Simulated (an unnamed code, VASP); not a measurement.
**MgO in VASP and in the unnamed code**

The input INCAR:

```
PREC = Accurate ; ENCUT = 600
EDIFF = 1E-6 ; ISMEAR = 0
SIGMA = 0.05 ; LREAL = F
LASPH = T ; NELM = 120
ALGO = Normal ; ISIF = 2
LWAVE = F ; LCHARG = F
GGA = CA ; NBANDS = 15
GGA_COMPAT = F
```

The input KPOINTS:

```
regular mesh
0
Gamma
  10 10 10
```

The input POSCAR:

```
MgO
1.0
    0.0000000000      2.1351500000      2.1351500000
    2.1351500000      0.0000000000      2.1351500000
    2.1351500000      2.1351500000      0.0000000000
Mg O
1 1
Direct
    0.0000000000      0.0000000000      0.0000000000
    0.5175631689      0.5175631689      0.4824368311
```

Input for the unnamed code:

```yaml
crystal:
  lattice:
    - [0.0, 2.13515, 2.13515]
    - [2.13515, 0.0, 2.13515]
    - [2.13515, 2.13515, 0.0]
  atoms:
    - { symbol: Mg, position: [0.0, 0.0, 0.0] }
    - { symbol: O, position: [0.5175631689, 0.5175631689, 0.4824368311] }
basis:
  ecutwfc: 420
kpoints:
  mp_grid: { grid: [10, 10, 10] }
hamiltonian:
  xc: lda
scf:
  occupations: { method: gaussian, width: 0.05 }
output:
  forces: true
  stress: true
  eigenvalues: true
```

Change from the starting cell: all O atoms moved +0.075 Å, as atom 2 along Cartesian [0 0 1].

Alike in both runs: task single point; functional LDA; k mesh 10 × 10 × 10; occupations gaussian, width 0.05 eV; no spin polarisation.

|  | VASP | unnamed code |
| --- | --- | --- |
| version | VASP 6.6.1 | unnamed code |
| potentials or method | VASP PAW LDA potentials, release 64 (Mg_sv, O), cutoff 600 eV | scalar-relativistic, plane waves, PAW |
| valence electrons in the cell | 16 | 16 |

The unnamed code gave:

| Quantity | Value |
| --- | --- |
| gap on the k mesh at the Fermi level (eV) | 4.26 |
| least direct gap on the mesh (eV) | 4.26 |
| rms of the force components (eV/Å) | 0.179 |

Q: What did VASP give for the same quantities?

A: gap on the k mesh at the Fermi level (eV): 4.29; least direct gap on the mesh (eV): 4.29; rms of the force components (eV/Å): 0.188.

LDA's correlation is that of Perdew and Zunger in VASP and of Perdew and Wang (1992) in the unnamed code. Atom by atom the forces differ by 0.009 eV/Å (rms over components).

Noted on VASP's run: the cutoff is short for stress, so the pressure is rough.

A second look at the settings:

A setting needs another look in the VASP run above. ENCUT = 600 eV leaves little margin over the default cutoff (ENMAX) of the Mg_sv potential. An incomplete basis shows most in the stress, where it acts as a false pressure (Pulay stress), and so also in a relaxed cell. The usual choice for stresses is about 1.3 times the largest ENMAX.

The run was repeated with this line in the INCAR, and nothing else changed:

```
ENCUT = 650
```

|  | first run | second run |
| --- | --- | --- |
| pressure (GPa) | -10.96 | -11.31 |
| gap on the k mesh (eV) | 4.29 | 4.29 |
| largest force on an atom (eV/Å) | 0.325 | 0.324 |

With the change the pressure falls by 0.35 GPa. As far as this setting goes, the second run's values are the better ones. The other settings and the input cell are as before, and weren't tested.

Both runs used VASP 6.6.1, the later one in a build with local bug fixes that don't change this comparison.

Command line of the VASP run:

```sh
cat potpaw_LDA.64/Mg_sv/POTCAR potpaw_LDA.64/O/POTCAR > POTCAR
mpirun -np 1 vasp_std > vasp.out
```
